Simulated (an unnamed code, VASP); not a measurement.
# Cross-check of HfO2 between VASP and the unnamed code, part 2 of 3

One calculation is typed for both programs; each brings its own data sets. How far apart do they land? The cell is taken from a series of runs on this material, whose earlier steps may have relaxed, scaled, displaced or heated it; both programs get it as it stands.

VASP 6.6.1 and the unnamed code.

So far: The starting structure; VASP: zone-centre phonons, PBE, pair 1.

**3. The unnamed code: zone-centre phonons, PBE, pair 1**

Level of this step: the unnamed code beside VASP: Kohn-Sham DFT, plane waves, PBE (unnamed code).

The unnamed code runs on its PAW soft_1 files.

The same cell, functional and mesh now go to the unnamed code, which takes its cutoff from its data sets.

input.yaml reads:

```yaml
crystal:
  lattice:
    - [3.3824786096, 0.0, 0.0]
    - [-1.6912393048, 2.816646542, 0.0]
    - [0.0, 0.0, 28.308]
  atoms:
    - { symbol: Hf, position: [0.0, 0.0, 0.3532570298] }
    - { symbol: O, position: [0.334697817, 0.6693956339, 0.3864875054] }
    - { symbol: O, position: [0.665302183, 0.3306043661, 0.3200265542] }
  periodic: [true, true, false]
kpoints:
  mp_grid: { grid: [9, 9, 1] }
hamiltonian:
  xc: pbe
  pseudopotentials: { kind: paw, paw: { folder: soft_1 } }
scf:
  occupations: { method: fixed }
output:
  eigenvalues: true
phonons:
  method: dfpt
```

On the command line:

```bash
> dft run input.yaml --threads 4 --pin off --max-ram 16384MiB --backend cpu --events-out ev --progress --plain --runs-dir out
```

Numbers of over 12 decimals in the logs are rounded to 6 here.

Log:

```text
Warning: crystal.symmetry: narrowed to the stabiliser of the run's FFT grids — unitary ops 4 → 2. A phonons.method: dfpt run fills in the rows of the dynamical matrix that it does not solve by its symmetry operations, which is exact only for operations that map its FFT grids onto themselves: filled in by any other, the frequencies could depend on the order in which like atoms are typed, or, by more than the grids' own error, on where the crystal sits among the grids' points. Excluded: 2 operations. The run can therefore solve more perturbations, solve them on more k-points, or both, and cost more. [rest of the remark cut]
Engine: dft, aarch64-unknown-linux-gnu
Pseudopotentials: kind: paw
Pseudopotential: Hf, paw, valence charge 26, recommended cutoff 420 eV (normal), soft_1/Hf.paw
Pseudopotential: O, paw, valence charge 6, recommended cutoff 420 eV (normal), soft_1/O.paw
Functional definition: PBE
  parameter kappa = 0.804
  parameter beta = 0.066725
  exchange = pbe_x(kappa = kappa, mu = beta*pi^2/3)
  correlation = pbe_c(beta = beta)
Crystal: 3 atoms, lattice volume = 269.697 Å³
Basis set: ecut = 420 eV, 5367 PW (Γ), exchange–correlation on 48×48×384 points (8 copies of the dense FFT grid, shifted against one another)
Bands: 23, of which v1, the nominal top of the filled ones, is band 19 counted from 1 (18 counted from 0)
Symmetry: 4 space group operations
k-points: 25 of 81 (irreducible under 2 space group operations, time reversal used)
Non-local potential: Hf, projectors of the file, l = 0: 3, l = 1: 2, l = 2: 2, l = 3: 3
Non-local potential: O, projectors of the file, l = 0: 2, l = 1: 2, l = 2: 1
PAW form: soft (Blöchl's): semilocal exchange-correlation on the pseudo side does not see the compensation charge
PAW one-centre angular grid: Hf, 590 points (default); XC on 64 Gauss nodes
PAW one-centre angular grid: O, 110 points (default); XC on 64 Gauss nodes
Initial density: superposition of atomic densities (neutral atoms: chi_scale 0, normalization atom)
Initial wavefunctions: pseudopotential atomic-orbital guess
Functional: x = pbe(κ = 0.804, μ = 0.219515), c = pbe(β = 0.066725)
SCF iter   1: F=—  HF=-16866.056404 eV  |F-HF|=—  |Δ(HF+E_count)|=         —  Δρ=7.26e-2  dr2=1.55e1  ethr=3.10e-3  ⟨swp⟩=6.3  Hψ=2945  notcnv=0  defer=47
preconditioner: auto → none  [insulator: Δε(μ)=7.768 eV  Ē_g=17.872 eV  n_scr=16 (ndim 8)  ℏωp=13.6 eV  f_vac=0.811  ε∞_Penn≈1.6]
SCF iter   2: F=—  HF=-16863.761931 eV  |F-HF|=—  |Δ(HF+E_count)|=    2.29e0  Δρ=6.66e-2  dr2=8.81e0  ethr=3.10e-3  ⟨swp⟩=5.0  Hψ=2055  notcnv=0  defer=38
SCF iter   3: F=—  HF=-16861.818330 eV  |F-HF|=—  |Δ(HF+E_count)|=    1.94e0  Δρ=1.11e-2  dr2=3.08e-1  ethr=3.10e-3  ⟨swp⟩=4.6  Hψ=1838  notcnv=0  defer=48
SCF iter   4: F=—  HF=-16861.791371 eV  |F-HF|=—  |Δ(HF+E_count)|=   2.70e-2  Δρ=4.50e-3  dr2=6.05e-2  ethr=8.11e-4  ⟨swp⟩=3.8  Hψ=1413  notcnv=0  defer=49
SCF iter   5: F=—  HF=-16861.775387 eV  |F-HF|=—  |Δ(HF+E_count)|=   1.60e-2  Δρ=1.63e-3  dr2=1.01e-2  ethr=1.59e-4  ⟨swp⟩=3.2  Hψ=1329  notcnv=0  defer=50
SCF iter   6: F=—  HF=-16861.772755 eV  |F-HF|=—  |Δ(HF+E_count)|=   2.63e-3  Δρ=2.01e-4  dr2=6.19e-5  ethr=2.66e-5  ⟨swp⟩=3.0  Hψ=1190  notcnv=0  defer=50
SCF iter   7: F=—  HF=-16861.772755 eV  |F-HF|=—  |Δ(HF+E_count)|=   5.60e-7  Δρ=1.15e-4  dr2=2.69e-5  ethr=1.63e-7  ⟨swp⟩=4.0  Hψ=1637  notcnv=0  defer=50
SCF iter   8: F=—  HF=-16861.772759 eV  |F-HF|=—  |Δ(HF+E_count)|=   4.23e-6  Δρ=8.82e-5  dr2=3.15e-5  ethr=7.07e-8  ⟨swp⟩=2.8  Hψ=1161  notcnv=0  defer=47
SCF iter   9: F=—  HF=-16861.772753 eV  |F-HF|=—  |Δ(HF+E_count)|=   6.73e-6  Δρ=3.16e-5  dr2=3.95e-6  ethr=7.07e-8  ⟨swp⟩=3.0  Hψ=1051  notcnv=0  defer=45
SCF iter  10: F=—  HF=-16861.772749 eV  |F-HF|=—  |Δ(HF+E_count)|=   3.30e-6  Δρ=5.49e-6  dr2=1.12e-7  ethr=1.04e-8  ⟨swp⟩=2.8  Hψ=1111  notcnv=0  defer=44
SCF iter  11: F=—  HF=-16861.772749 eV  |F-HF|=—  |Δ(HF+E_count)|=   4.06e-8  Δρ=7.03e-7  dr2=1.71e-9  ethr=2.95e-10  ⟨swp⟩=3.6  Hψ=1348  notcnv=0  defer=44
SCF iter  12: F=-16861.772749 eV  HF=-16861.772749 eV  |F-HF|=3.27e-11  |Δ(HF+E_count)|=  3.27e-11  Δρ=7.54e-8  dr2=9.22e-12  ethr=1.00e-12  ⟨swp⟩=19.1  Hψ=7018  notcnv=0
SCF 1 converged in 12 iterations: F = -16861.772749 eV  dr2 = 9.22e-12
  greatest PAW one-centre occupation: 0.999 electrons in one spin orbital (limit 2), on the Hf atom at site 0 (counted from 0), in its partial waves of l = 0
DFPT response loops at Γ: preconditioner auto → none (the input reference at scf.mixing.eps_inf says where Resta's filter doesn't serve); β = 0.50; Broyden in place of MSR1
SCF converged after 12 iterations
Free energy (F): -16861.772749 eV
Harris-Foulkes:  -16861.772749 eV  (|F-HF|=3.27e-11)
Internal energy: -16861.772749 eV  (E = F + TS)
E sigma→0 (E₀):  -16861.772749 eV
Fermi energy:    -7.634567 eV
--- Per-component energies (eV) ---
  E_band       = -814.428768
  E_kinetic    = 737.956323
  E_local      = -93169.784999  (includes V_loc(G=0)·N_el)
  E_nonlocal   = 168.288624
  E_hartree    = 46016.530454
  E_xc         = -408.125212
  E_vxc        = -435.342454  (∫ρ·V_xc dr)
  E_paw        = -8024.560289  (= ΣΔE_a)
  E_vpaw       = -148.608406  (= ΣTr[D̂ρ^β])
  E_aug_tail   = 0.001588  (compensation charges beyond the density's cutoff)
  E_ewald      = 37817.920761
  E_smearing   = -0.000000  (= −TS)
  E_closure    = -0.000000  (closes the sum)
  Σ components = -16861.772749   (vs F -16861.772749, Δ=0.00e0)
--- Band table (eV; the first three rows and the last of 25) ---
  k-point 0: bands = [... 15 lower, -10.6682, -8.2264, -7.9577, -7.7950, -2.8236, -2.7190, -2.3924, -0.5875]
  k-point 1: bands = [... 15 lower, -10.5443, -8.2871, -8.1423, -8.0465, -2.7278, -2.5382, -2.0656, -0.4645]
  k-point 2: bands = [... 15 lower, -10.3511, -9.0460, -8.5179, -7.7415, -2.7727, -1.8953, -1.6549, -0.1414]
  k-point 24: bands = [... 15 lower, -10.1376, -8.9665, -8.8546, -7.7398, -2.4398, -1.8054, -1.6517, 0.7335]
--- Phonons (Γ-DFPT): 9 representative perturbations + reference, on 25 of 81 k-points (Σ response iterations 39) ---
  ASR residual: 9.957e-5 → 0.000e0 eV/Å²; symmetrization residual: 4.628e-6 eV/Å²
  The last average, over the group as it would stand without the narrowing to the FFT grids, took up to 7.716e-6 eV/Å² of the zone centre's force constants
  ASR residual per site (eV/Å²): 1.34e-5 9.96e-5 9.86e-5
  Γ frequencies (cm⁻¹): 0.00 0.00 0.00 190.58 243.16 475.58 502.76 503.38 523.54
  non-analytic LO–TO correction: not included (Born effective charges unavailable; polar crystals: no LO–TO splitting at Γ)
```

Run time: 49 s. Hardware: 4 threads of Arm Neoverse V1, shared host; peak memory 0.96 GiB.

In the SCF lines HF is the Harris–Foulkes energy and dr2 the Hartree energy of the density residual, in eV; the loop may stop once dr2 is under the threshold and the program's other checks hold. Hψ counts applications of the Hamiltonian.

**4. Comparison**

Known differences besides the potentials themselves: fixed occupations in the unnamed code, narrow Gaussian smearing in VASP; the unnamed code cuts the interaction across the vacuum, VASP repeats the sheet with a dipole correction (LDIPOL); the data sets hold 38 valence electrons in the unnamed code (on its PAW soft_1 files) and 22 in VASP; the cutoff is 420 eV in the unnamed code and 600 eV in VASP. Total energies have different zeros and are not compared.

Both answers:

```tsv
quantity	unnamed code	VASP	difference
frequency 1 of the sorted lists (cm⁻¹)	0.0	-45.5	+45.5
```

That frequency is where the two lists differ most. Here are all the zone-centre modes by rising frequency (cm⁻¹; imaginary ones negative). Three are rigid translations and should lie at zero:

```tsv
program	modes
unnamed code	0.0, 0.0, 0.0, 190.6, 243.2, 475.6, 502.8, 503.4, 523.5
VASP	-45.5, -0.2, -0.1, 183.2, 236.7, 461.2, 470.2, 498.2, 521.9
```

Not compared: the zone-centre modes one by one (VASP has an acoustic mode far from zero). Where the cell holds vacuum, a pressure given here is an average over it and none of the material.

**5. What the set-up changes**

Further runs change the set-up of one program: the unnamed code's method, potentials or start, or VASP's data sets, cutoff or form of LDA. The table gives that difference for each run.

```tsv
run	frequency 1 of the sorted lists (cm⁻¹)
as above	46
VASP with the data sets Hf_sv and O	246
```

**6. VASP: zone-centre phonons, PBE, pair 2**

Second derivatives magnify differences that forces hide, and they need a tight electronic threshold.

INCAR reads:

```
SYSTEM = HfO2
PREC = Accurate
ENCUT = 600
EDIFF = 1E-08
NELM = 120
ISMEAR = 0
SIGMA = 0.01
LREAL = .FALSE.
ALGO = Normal
GGA = PE
NBANDS = 17
LASPH = .TRUE.
LORBIT = 11
LWAVE = .FALSE.
LCHARG = .FALSE.
ISIF = 2
LDIPOL = .TRUE.
IDIPOL = 3
DIPOL = 0.5 0.5 0.353
LVHAR = .TRUE.
IBRION = 8
GGA_COMPAT = .FALSE.
EFERMI = MIDGAP
NELMDL = -8
KPAR = 2
```

POSCAR reads:

```
HfO2
1.0
    3.2523832784      0.0000000000      0.0000000000
   -1.6261916392      2.9293124036      0.0000000000
    0.0000000000      0.0000000000     28.3080000000
Hf O
1 2
Direct
    0.0000000000      0.0000000000      0.3532570298
    0.3324320805      0.6648641610      0.3864863684
    0.6675679195      0.3351358390      0.3200276912
```

KPOINTS reads:

```
Automatic mesh
0
Gamma
9 9 1
0 0 0
```

Potentials, in the order of the species: Hf_pv and O (PBE family, release 64).

On the command line:

```bash
> mpirun -np 2 vasp_std
```

Log:

```text
[... set-up lines as in an earlier step ...]
 entering main loop
       N       E                     dE             d eps       ncg     rms          rms(c)
DAV:   1     0.150293550107E+03    0.15029E+03   -0.10596E+04  1050   0.106E+03
DAV:   2    -0.120424424021E+02   -0.16234E+03   -0.15672E+03  1165   0.217E+02
DAV:   3    -0.351717361804E+02   -0.23129E+02   -0.22861E+02  1023   0.851E+01
DAV:   4    -0.355729592868E+02   -0.40122E+00   -0.40036E+00  1236   0.129E+01
[...]
DAV:  28    -0.297517142230E+02   -0.26711E-07    0.69352E-11   888   0.494E-05    0.270E-05
DAV:  29    -0.297517142337E+02   -0.10732E-07    0.14770E-10   810   0.374E-05    0.452E-06
DAV:  30    -0.297517142383E+02   -0.45620E-08    0.21251E-10   871   0.193E-05
   1 F= -.29751714E+02 E0= -.29751714E+02  d E =0.000000E+00
 Linear response reoptimize wavefunctions to high precision
DAV:   1    -0.297517142381E+02    0.15712E-09    0.21152E-10   962   0.819E-06
DAV:   2    -0.297517142381E+02    0.50932E-10    0.20616E-10   792   0.220E-06
 Linear response DOF=           6
 Linear response progress:
[...]
RMM:  15    -0.364008891132E+00    0.89266E-07    0.42266E-08  1683   0.699E-05    0.443E-05
RMM:  16    -0.364008901666E+00   -0.10534E-07    0.39113E-08  1657   0.503E-05    0.196E-05
RMM:  17    -0.364008902176E+00   -0.50993E-09    0.49209E-08  1670   0.399E-05    0.391E-06
 first order change of Fermi-energy   0.32485E+00
 force on displaced ion       2 direction 2 :  -0.000  -7.455   0.740
 Linear response progress:
  Degree of freedom:   6/  6
       N       E                     dE             d eps       ncg     rms          rms(c)
RMM:   1    -0.397129949622E+00   -0.39713E+00    0.25314E-01  2035   0.385E+00
RMM:   2    -0.382633383721E+00    0.14497E-01   -0.10462E-02  1488   0.694E-01    0.663E-01
RMM:   3    -0.383258924458E+00   -0.62554E-03   -0.36601E-03  1457   0.312E-01    0.415E-01
RMM:   4    -0.384344134049E+00   -0.10852E-02   -0.15304E-03  1502   0.221E-01    0.112E-01
[...]
RMM:  23    -0.384184219517E+00   -0.27218E-07   -0.22115E-08  1557   0.354E-05    0.183E-06
RMM:  24    -0.384184244376E+00   -0.24859E-07   -0.32966E-08  1554   0.343E-05    0.795E-07
RMM:  25    -0.384184252141E+00   -0.77659E-08   -0.90841E-09  1509   0.333E-05    0.728E-07
 first order change of Fermi-energy  -0.17131E+01
 force on displaced ion       2 direction 3 :  -0.000   0.830 -12.678
 Linear response finished
```

From OUTCAR (step 6):

```text
  Total       -1.5781144     -4.3481758     -0.4414362      0.0000000      0.0336068      0.0000000
  in kB       -9.3750259    -25.8309914     -2.6224181      0.0000000      0.1996460      0.0000000
  external PRESSURE =     -12.6094785 kB  Pullay stress =       0.0000000 kB

 POSITION                                       TOTAL-FORCE (eV/Angst)
 -----------------------------------------------------------------------------------
      0.00000      0.00000     10.00000         0.000000      0.000000      0.000000
      0.00000      1.94759     10.94066        -0.000000      0.018512     -0.189731
      1.62619      0.98172      9.05934         0.000000     -0.018512      0.189731
 -----------------------------------------------------------------------------------
    total drift:                                0.000000      0.000002     -0.000032

[... 1 part as in an earlier step ...]

[... 1 further part left out ...]
```

**7. The unnamed code: zone-centre phonons, PBE, pair 2**

The same cell, functional and mesh now go to the unnamed code, which takes its cutoff from its data sets.

The cell is taken from a series of runs on this material, whose earlier steps may have relaxed, scaled, displaced or heated it; both programs get it as it stands.

input.yaml, the sections that differ from step 3:

```yaml
crystal:
  lattice:
    - [3.2523832784, 0.0, 0.0]
    - [-1.6261916392, 2.9293124036, 0.0]
    - [0.0, 0.0, 28.308]
  atoms:
    - { symbol: Hf, position: [0.0, 0.0, 0.3532570298] }
    - { symbol: O, position: [0.3324320805, 0.664864161, 0.3864863684] }
    - { symbol: O, position: [0.6675679195, 0.335135839, 0.3200276912] }
  periodic: [true, true, false]
# kpoints, hamiltonian, scf, output, phonons: as in step 3
```

On the command line:

```bash
> dft run input.yaml --threads 4 --pin off --max-ram 16384MiB --backend cpu --events-out ev --progress --plain --runs-dir out
```

Log:

```text
[...]
Crystal: 3 atoms, lattice volume = 269.697 Å³
Basis set: ecut = 420 eV, 5347 PW (Γ), exchange–correlation on 48×48×384 points (8 copies of the dense FFT grid, shifted against one another)
Bands: 23, of which v1, the nominal top of the filled ones, is band 19 counted from 1 (18 counted from 0)
Symmetry: 4 space group operations
[...]
k-point 2: bands = [... 15 lower, -10.4054, -9.1054, -8.2733, -7.8067, -2.7006, -1.8124, -1.7746, -0.2983]
  k-point 24: bands = [... 15 lower, -10.0788, -9.1430, -8.7772, -7.7590, -2.5043, -2.0251, -1.0430, 1.0024]
[...]
ASR residual: 5.575e-5 → 0.000e0 eV/Å²; symmetrization residual: 5.734e-6 eV/Å²
[...]
ASR residual per site (eV/Å²): 5.57e-5 1.18e-5 3.32e-5
  Γ frequencies (cm⁻¹): 0.00 0.00 0.00 189.38 244.89 476.06 503.21 505.10 521.07
[...]
[key lines of the parts left out:]
SCF converged after 12 iterations
Free energy (F): -16861.772220 eV
Fermi energy:    -7.643671 eV
```

Wall time 52 s (4 threads of Arm Neoverse V1, shared host); peak memory 0.96 GiB.

**8. Side by side**

What differs besides the data sets and the points named for the pairs above, as far as they apply: the data sets hold 38 valence electrons in the unnamed code (on its PAW soft_1 files) and 22 in VASP. Total energies have different zeros and are not compared.

Both answers:

```tsv
quantity	unnamed code	VASP	difference
frequency 1 of the sorted lists (cm⁻¹)	0.0	-46.5	+46.5
```

That frequency is where the two lists differ most. Here are all the zone-centre modes by rising frequency (cm⁻¹; imaginary ones negative). Three are rigid translations and should lie at zero:

```tsv
program	modes
unnamed code	0.0, 0.0, 0.0, 189.4, 244.9, 476.1, 503.2, 505.1, 521.1
VASP	-46.5, -0.3, -0.1, 181.9, 239.3, 461.1, 471.0, 499.7, 520.1
```

Not compared: the zone-centre modes one by one (VASP has an acoustic mode far from zero). Where the cell holds vacuum, a pressure given here is an average over it and none of the material.

**Correction: the dipole correction in a response run**

The input of VASP's phonon run in step 6 combines linear response (IBRION = 8) with the dipole correction (LDIPOL). VASP doesn't warn of that, but in this version the combination can spoil the modes that move atoms along the normal. The modes show it: a free slab can be moved in any direction at no cost, so three of them must be zero, yet only two lie within 10 cm⁻¹ of zero.

The rerun leaves the dipole correction out. Changes to INCAR:

```diff
-LDIPOL = .TRUE.
-IDIPOL = 3
-DIPOL = 0.5 0.5 0.353
-LVHAR = .TRUE.
-KPAR = 2
+KPAR = 4
```

KPAR shares the k points among the ranks. Before and after:

| run | LDIPOL |
| --- | --- |
| first run | on |
| rerun | off |
| finite displacements | on |

The modes in cm⁻¹, with imaginary ones negative and each column sorted, so that a row need not be the same vibration throughout:

| no. | first run | rerun | finite displacements | unnamed code, unchanged |
| --- | --- | --- | --- | --- |
| 1 | -46.5 | -0.3 | -0.2 | 0.0 |
| 2 | -0.3 | -0.3 | -0.2 | 0.0 |
| 3 | -0.1 | 0.0 | -0.1 | 0.0 |
| 4 | 181.9 | 182.8 | 182.2 | 189.4 |
| 5 | 239.3 | 239.3 | 239.7 | 244.9 |
| 6 | 461.1 | 471.0 | 470.8 | 476.1 |
| 7 | 471.0 | 497.6 | 500.1 | 503.2 |
| 8 | 499.7 | 499.7 | 503.9 | 505.1 |
| 9 | 520.1 | 519.0 | 519.1 | 521.1 |

Finite displacements (IBRION = 6) are an independent check, and do work with the dipole correction. Row by row, the rerun and that check differ by at most 4.3 cm⁻¹. Differences are taken before rounding. The first run was on 2 MPI ranks of Intel Xeon 6975P-C (Granite Rapids), shared host. The new runs used another build of VASP 6.6.1, on 4 MPI ranks of AMD EPYC (Zen 4) in a virtual machine, shared host.

The same test was made on these other runs of the study (modes are numbered from the lowest):

| run | quantity | first | rerun |
| --- | --- | --- | --- |
| PBE phonon run, Hf_pv + O, first cell vector 3.382 Å | mode 1 (cm⁻¹) | -45.5 | -0.3 |
|  | mode 7 (cm⁻¹) | 470.2 | 497.6 |
| PBE phonon run, Hf_sv + O, first cell vector 3.382 Å | mode 1 (cm⁻¹) | -245.9 | -0.2 |
|  | mode 6 (cm⁻¹) | 376.6 | 473.2 |

The run with the data sets Hf_sv and O had the dipole correction on too, so the difference in frequency given for it above doesn't measure what the data sets change. Row by row, its rerun and the unnamed code differ by at most 5.0 cm⁻¹.

Row by row, the first run and the rerun differ most at no. 1 (-46.5 against -0.3 cm⁻¹), no. 6 (461.1 against 471.0 cm⁻¹) and no. 7 (471.0 against 497.6 cm⁻¹). Row by row, the rerun and the unnamed code differ most at no. 4 (182.8 against 189.4 cm⁻¹) and no. 5 (239.3 against 244.9 cm⁻¹). These values supersede the first ones. Other numbers and conclusions that rest on the first run may be off too.

(Continued in part 3 of 3.)

[Lines on the potential files, build, host, timing and source positions are cut from VASP's logs without a mark.]

[Logs are printed without paths, hosts, clocks, repeated set-up lines and the standing remarks that a program may print on its own settings, such as how far it seeks lower states.]

[Hosts, paths, dates, database ids (printed as entryN), source tags and the programs' standing remarks are cut or masked in the printed files.]

[VASP runs that did not converge can be left out without a line of their own.]
